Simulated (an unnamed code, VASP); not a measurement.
# SiTe2 in two plane-wave programs, part 2 of 2

Wanted: the spread between two codes on one cell, functional and k mesh. The cell is taken from a series of runs on this material, whose earlier steps may have relaxed, scaled, displaced or heated it; both programs get it as it stands.

VASP 6.6.1 and the unnamed code.

So far: Set-up; VASP: zone-centre phonons, PBE.

**3. The unnamed code: zone-centre phonons, PBE**

Level of this step: the unnamed code beside VASP: Kohn-Sham DFT, plane waves, PBE (unnamed code).

The unnamed code runs on its PAW soft_1 files.

The same cell, functional, mesh and smearing now go to the unnamed code, which takes its cutoff from its data sets.

input.yaml

```yaml
crystal:
  lattice:
    - [3.7211628896, 0.0, 0.0]
    - [-1.8605814448, 3.0986746096, 0.0]
    - [0.0, 0.0, 31.0]
  atoms:
    - { symbol: Si, position: [0.3301270734, 0.6602541468, 0.3225806452] }
    - { symbol: Te, position: [0.6682697966, 0.3365395933, 0.3833212737] }
    - { symbol: Te, position: [0.6682697966, 0.3365395933, 0.2618400167] }
  periodic: [true, true, false]
kpoints:
  mp_grid: { grid: [15, 15, 1] }
hamiltonian:
  xc: pbe
  pseudopotentials: { kind: paw, paw: { folder: soft_1 } }
scf:
  occupations: { method: methfessel_paxton, width: 0.2 }
output:
  eigenvalues: true
phonons:
  method: dfpt
```

Started as:

```bash
$ dft run input.yaml --threads 4 --pin off --max-ram 16384MiB --backend cpu --events-out ev --progress --plain --runs-dir out
```

Numbers of over 12 decimals in the logs are rounded to 6 here.

What it wrote:

```text
Warning: crystal.symmetry: narrowed to the stabiliser of the run's FFT grids — unitary ops 4 → 2. A phonons.method: dfpt run fills in the rows of the dynamical matrix that it does not solve by its symmetry operations, which is exact only for operations that map its FFT grids onto themselves: filled in by any other, the frequencies could depend on the order in which like atoms are typed, or, by more than the grids' own error, on where the crystal sits among the grids' points. Excluded: 2 operations. The run can therefore solve more perturbations, solve them on more k-points, or both, and cost more. [rest of the remark cut]
Engine: dft, aarch64-unknown-linux-gnu
Pseudopotentials: kind: paw
Pseudopotential: Si, paw, valence charge 4, recommended cutoff 420 eV (normal), soft_1/Si.paw
Pseudopotential: Te, paw, valence charge 16, recommended cutoff 420 eV (normal), soft_1/Te.paw
Functional definition: PBE
  parameter kappa = 0.804
  parameter beta = 0.066725
  exchange = pbe_x(kappa = kappa, mu = beta*pi^2/3)
  correlation = pbe_c(beta = beta)
Crystal: 3 atoms, lattice volume = 357.451 Å³
Basis set: ecut = 420 eV, 6919 PW (Γ), exchange–correlation on 50×50×432 points (8 copies of the dense FFT grid, shifted against one another)
Bands: 22, of which v1, the nominal top of the filled ones, is band 18 counted from 1 (17 counted from 0)
Symmetry: 4 space group operations
k-points: 64 of 225 (irreducible under 2 space group operations, time reversal used)
Non-local potential: Si, projectors of the file, l = 0: 2, l = 1: 2, l = 2: 1
Non-local potential: Te, projectors of the file, l = 0: 2, l = 1: 2, l = 2: 2, l = 3: 1
PAW form: soft (Blöchl's): semilocal exchange-correlation on the pseudo side does not see the compensation charge
PAW one-centre angular grid: Si, 110 points (default); XC on 64 Gauss nodes
PAW one-centre angular grid: Te, 590 points (default); XC on 64 Gauss nodes
Initial density: superposition of atomic densities (neutral atoms: chi_scale 0, normalization atom)
Initial wavefunctions: pseudopotential atomic-orbital guess
Functional: x = pbe(κ = 0.804, μ = 0.219515), c = pbe(β = 0.066725)
iter 1 solved again at ethr=1.34e-3 eV; its pass at ethr=3.10e-3 eV (dr2=4.81e-1 eV) is discarded
SCF iter   1: F=—  HF=-14595.090931 eV  |F-HF|=—  |Δ(HF+E_count)|=         —  Δρ=8.30e-3  dr2=4.99e-1  ethr=1.34e-3  ⟨swp⟩=1.6  Hψ=13064  notcnv=0
preconditioner: auto → LDOS  [metal: Δε(μ)=0.047 eV  Ē_g=7.832 eV  σ=0.200 eV  W_gap=0.20  n_scr=18 (ndim 8)  ℏωp=7.9 eV  f_vac=0.733  D(μ)=1.64/eV (n_scr^D=8)  β→1.0]
SCF iter   2: F=—  HF=-14595.028103 eV  |F-HF|=—  |Δ(HF+E_count)|=   6.28e-2  S|Δr|=    0.00e0  Δρ=2.72e-3  dr2=1.08e-1  ethr=1.34e-3  ⟨swp⟩=3.7  Hψ=2992  notcnv=0  defer=1
SCF iter   3: F=—  HF=-14595.014292 eV  |F-HF|=—  |Δ(HF+E_count)|=   1.38e-2  S|Δr|=    0.00e0  Δρ=1.20e-3  dr2=1.35e-2  ethr=3.00e-4  ⟨swp⟩=3.7  Hψ=3570  notcnv=0  defer=6
SCF iter   4: F=—  HF=-14595.011581 eV  |F-HF|=—  |Δ(HF+E_count)|=   2.71e-3  S|Δr|=    0.00e0  Δρ=1.63e-4  dr2=2.65e-4  ethr=3.74e-5  ⟨swp⟩=3.8  Hψ=3242  notcnv=0  defer=6
SCF iter   5: F=—  HF=-14595.011580 eV  |F-HF|=—  |Δ(HF+E_count)|=   3.19e-7  S|Δr|=    0.00e0  Δρ=4.30e-5  dr2=1.42e-5  ethr=7.36e-7  ⟨swp⟩=3.6  Hψ=2917  notcnv=0  defer=6
SCF iter   6: F=—  HF=-14595.011584 eV  |F-HF|=—  |Δ(HF+E_count)|=   3.80e-6  S|Δr|=    0.00e0  Δρ=7.28e-6  dr2=2.20e-7  ethr=3.95e-8  ⟨swp⟩=3.8  Hψ=3331  notcnv=0  defer=6
SCF iter   7: F=—  HF=-14595.011628 eV  |F-HF|=—  |Δ(HF+E_count)|=   4.40e-5  S|Δr|=    0.00e0  Δρ=2.01e-6  dr2=1.50e-8  ethr=6.12e-10  ⟨swp⟩=3.2  Hψ=3066  notcnv=0  defer=6
SCF iter   8: F=—  HF=-14595.011628 eV  |F-HF|=—  |Δ(HF+E_count)|=   3.69e-8  S|Δr|=    0.00e0  Δρ=7.26e-7  dr2=1.88e-9  ethr=4.17e-11  ⟨swp⟩=3.0  Hψ=3034  notcnv=0  defer=6
SCF iter   9: F=—  HF=-14595.011628 eV  |F-HF|=—  |Δ(HF+E_count)|=   2.44e-9  S|Δr|=    0.00e0  Δρ=1.89e-7  dr2=1.12e-10  ethr=5.21e-12  ⟨swp⟩=3.1  Hψ=3022  notcnv=0  defer=6
SCF iter  10: F=-14595.011628 eV  HF=-14595.011628 eV  |F-HF|=1.84e-10  |Δ(HF+E_count)|=   1.46e-9  S|Δr|=    0.00e0  Δρ=4.78e-8  dr2=8.99e-12  ethr=1.00e-12  ⟨swp⟩=17.2  Hψ=12325  notcnv=0
SCF 1 converged in 10 iterations: F = -14595.011628 eV  dr2 = 8.99e-12
  greatest PAW one-centre occupation: 0.998 electrons in one spin orbital (limit 2), on the Te atom at site 2 (counted from 0), in its partial waves of l = 2
DFPT response loops at Γ: preconditioner auto → none (partly filled bands, converged f_vac=0.737); β = 0.50; Broyden in place of MSR1
SCF converged after 10 iterations
Stability not checked: this state was not tested for a lower state beside it, because cold or Methfessel-Paxton smearing, or corrected tetrahedra, fill the levels in a way that the test cannot read (fill_not_monotonic; see scf.lower_state_search)
Free energy (F): -14595.011628 eV
Harris-Foulkes:  -14595.011628 eV  (|F-HF|=1.84e-10)
Internal energy: -14595.016545 eV  (E = F + TS)
E sigma→0 (E₀):  -14595.012857 eV
Entropy (-TS):   0.004916 eV (1.639 meV/atom)
Fermi energy:    -5.024231 eV
Step filling:    the computed levels leave a gap of 0.0334 eV = 0.2 smearing widths at the electron count; against every level under it full and every level over it empty, smearing changes F+E_penalty+E_count by +2.185 meV and its σ→0 estimate by +0.956 meV
--- Per-component energies (eV) ---
  E_band       = -993.485338
  E_kinetic    = 381.695571
  E_local      = -60526.374222  (includes V_loc(G=0)·N_el)
  E_nonlocal   = 152.221942
  E_hartree    = 30018.894538
  E_xc         = -300.300007
  E_vxc        = -249.984590  (∫ρ·V_xc dr)
  E_paw        = -9850.944694  (= ΣΔE_a)
  E_vpaw       = -788.833228  (= ΣTr[D̂ρ^β])
  E_aug_tail   = 0.000218  (compensation charges beyond the density's cutoff)
  E_ewald      = 25529.790109
  E_smearing   = 0.004916  (= −TS)
  E_closure    = -0.000000  (closes the sum)
  Σ components = -14595.011628   (vs F -14595.011628, Δ=0.00e0)
--- Band table (eV; the first three rows and the last of 64) ---
  k-point 0: bands = [... 14 lower, -4.8796, -4.5163, -3.8439, -3.6585, -3.3643, -1.7558 (-1.7558°), -1.5206, -0.9648]
  k-point 1: bands = [... 14 lower, -5.2362, -5.0445, -3.8505, -3.7708, -3.4957, -1.7352 (-1.7352°), -1.6027, -0.8020]
  k-point 2: bands = [... 14 lower, -6.3687, -5.4308, -4.8747, -4.0598, -3.4115, -2.0654, -1.2940, -0.5774]
  k-point 63: bands = [... 14 lower, -8.8098, -8.3211, -6.7223, -5.8237, -4.7507, -2.6981, -0.8012, -0.6340]
  ° read free of the cell's end (the report's vacuum.weakly_bound_levels)
--- Phonons (Γ-DFPT): 9 representative perturbations + reference, on 64 of 225 k-points (Σ response iterations 34) ---
  ASR residual: 7.375e-5 → 0.000e0 eV/Å²; symmetrization residual: 8.072e-6 eV/Å²
  The last average, over the group as it would stand without the narrowing to the FFT grids, took up to 2.834e-6 eV/Å² of the zone centre's force constants
  ASR residual per site (eV/Å²): 3.97e-5 7.37e-5 7.26e-5
  Γ frequencies (cm⁻¹): 0.00 0.00 0.00 42.78 42.79 112.34 121.84 149.36 150.89
  non-analytic LO–TO correction: not included (Born effective charges unavailable; polar crystals: no LO–TO splitting at Γ)
```

Wall time 2.3 min (4 threads of Arm Neoverse V2, shared host); peak memory 1.8 GiB.

**4. Comparison**

Known differences besides the potentials themselves: the unnamed code cuts the interaction across the vacuum, VASP repeats the sheet with a dipole correction (LDIPOL); the data sets hold 36 valence electrons in the unnamed code (on its PAW soft_1 files) and 16 in VASP; the cutoff is 420 eV in the unnamed code and 500 eV in VASP. Total energies have different zeros and are not compared.

Compared:

```tsv
quantity	unnamed code	VASP	difference
frequency 1 of the sorted lists (cm⁻¹)	0.0	-176.1	+176.1
```

That frequency is where the two lists differ most. Here are all the zone-centre modes by rising frequency (cm⁻¹; imaginary ones negative). Three are rigid translations and should lie at zero:

```tsv
program	modes
unnamed code	0.0, 0.0, 0.0, 42.8, 42.8, 112.3, 121.8, 149.4, 150.9
VASP	-176.1, -0.1, -0.1, 42.7, 46.1, 112.7, 145.0, 151.3, 152.4
```

Not compared: the zone-centre modes one by one (VASP has an acoustic mode far from zero). Where the cell holds vacuum, a pressure given here is an average over it and none of the material.

**5. Summary of results**

```yaml
difference_in_frequency_1_of_the_sorted_lists_zone_centre_phonons_pbe: 176 cm⁻¹
```

**Reading.** The difference in frequency 1 of the sorted lists is 176 cm⁻¹ (zone-centre phonons, PBE). The data sets hold unlike numbers of valence electrons (36 in the unnamed code and 16 in VASP), so part of the differences may come from the potentials. What causes the difference of the zone-centre phonons, PBE pair stays open here. VASP runs on this material, other cells and data sets included, that failed, so that no pair exists: zone-centre phonons, PBE (timeout). Such differences can come from data sets, numerical settings and the points named under the comparisons, not from the functional's error against experiment.

**Correction: the dipole correction in a response run**

The run discussed here is from an earlier part, so its input isn't shown above.

The input of VASP's phonon run of SiTe2 at PBE with ENCUT = 500 combines linear response (IBRION = 8) with the dipole correction (LDIPOL). VASP doesn't warn of that, but in this version the combination can spoil the modes that move atoms along the normal. The modes show it: a free slab can be moved in any direction at no cost, so three of them must be zero, yet only two lie within 10 cm⁻¹ of zero.

The rerun leaves the dipole correction out. Changes to INCAR:

```diff
-LDIPOL = .TRUE.
-IDIPOL = 3
-DIPOL = 0.5 0.5 0.323
-LVHAR = .TRUE.
-KPAR = 2
+KPAR = 8
```

KPAR shares the k points among the ranks. The runs side by side:

| run | LDIPOL |
| --- | --- |
| first run | on |
| rerun | off |
| finite displacements | on |

The modes in cm⁻¹, with imaginary ones negative and each column sorted, so that a row need not be the same vibration throughout:

| no. | first run | rerun | finite displacements | unnamed code, unchanged |
| --- | --- | --- | --- | --- |
| 1 | -176.1 | -0.1 | -0.1 | 0.0 |
| 2 | -0.1 | -0.1 | 0.0 | 0.0 |
| 3 | -0.1 | 0.0 | 0.0 | 0.0 |
| 4 | 42.7 | 42.7 | 42.9 | 42.8 |
| 5 | 46.1 | 46.1 | 42.9 | 42.8 |
| 6 | 112.7 | 112.8 | 112.9 | 112.3 |
| 7 | 145.0 | 125.3 | 124.6 | 121.8 |
| 8 | 151.3 | 151.3 | 151.1 | 149.4 |
| 9 | 152.4 | 152.4 | 152.3 | 150.9 |

Finite displacements (IBRION = 6) are an independent check, and do work with the dipole correction. Row by row, the rerun and that check differ by at most 3.2 cm⁻¹. The first run was on 2 MPI ranks of Intel Xeon Platinum 8488C (Sapphire Rapids), shared host. The new runs used another build of VASP 6.6.1, on 8 MPI ranks of AMD EPYC (Zen 3) in a virtual machine, shared host.

Row by row, the first run and the rerun differ most at no. 1 (-176.1 against -0.1 cm⁻¹) and no. 7 (145.0 against 125.3 cm⁻¹). Row by row, the rerun and the unnamed code differ by at most 3.6 cm⁻¹. The new values replace the first ones. The other numbers above are still those of the first settings.

[Lines on the potential files, build, host, timing and source positions are cut from VASP's logs without a mark.]

[Logs are printed without paths, hosts, clocks, repeated set-up lines and the standing remarks that a program may print on its own settings, such as how far it seeks lower states.]

[Hosts, paths, dates, database ids (printed as entryN), source tags and the programs' standing remarks are cut or masked in the printed files.]

[VASP runs that did not converge can be left out without a line of their own.]
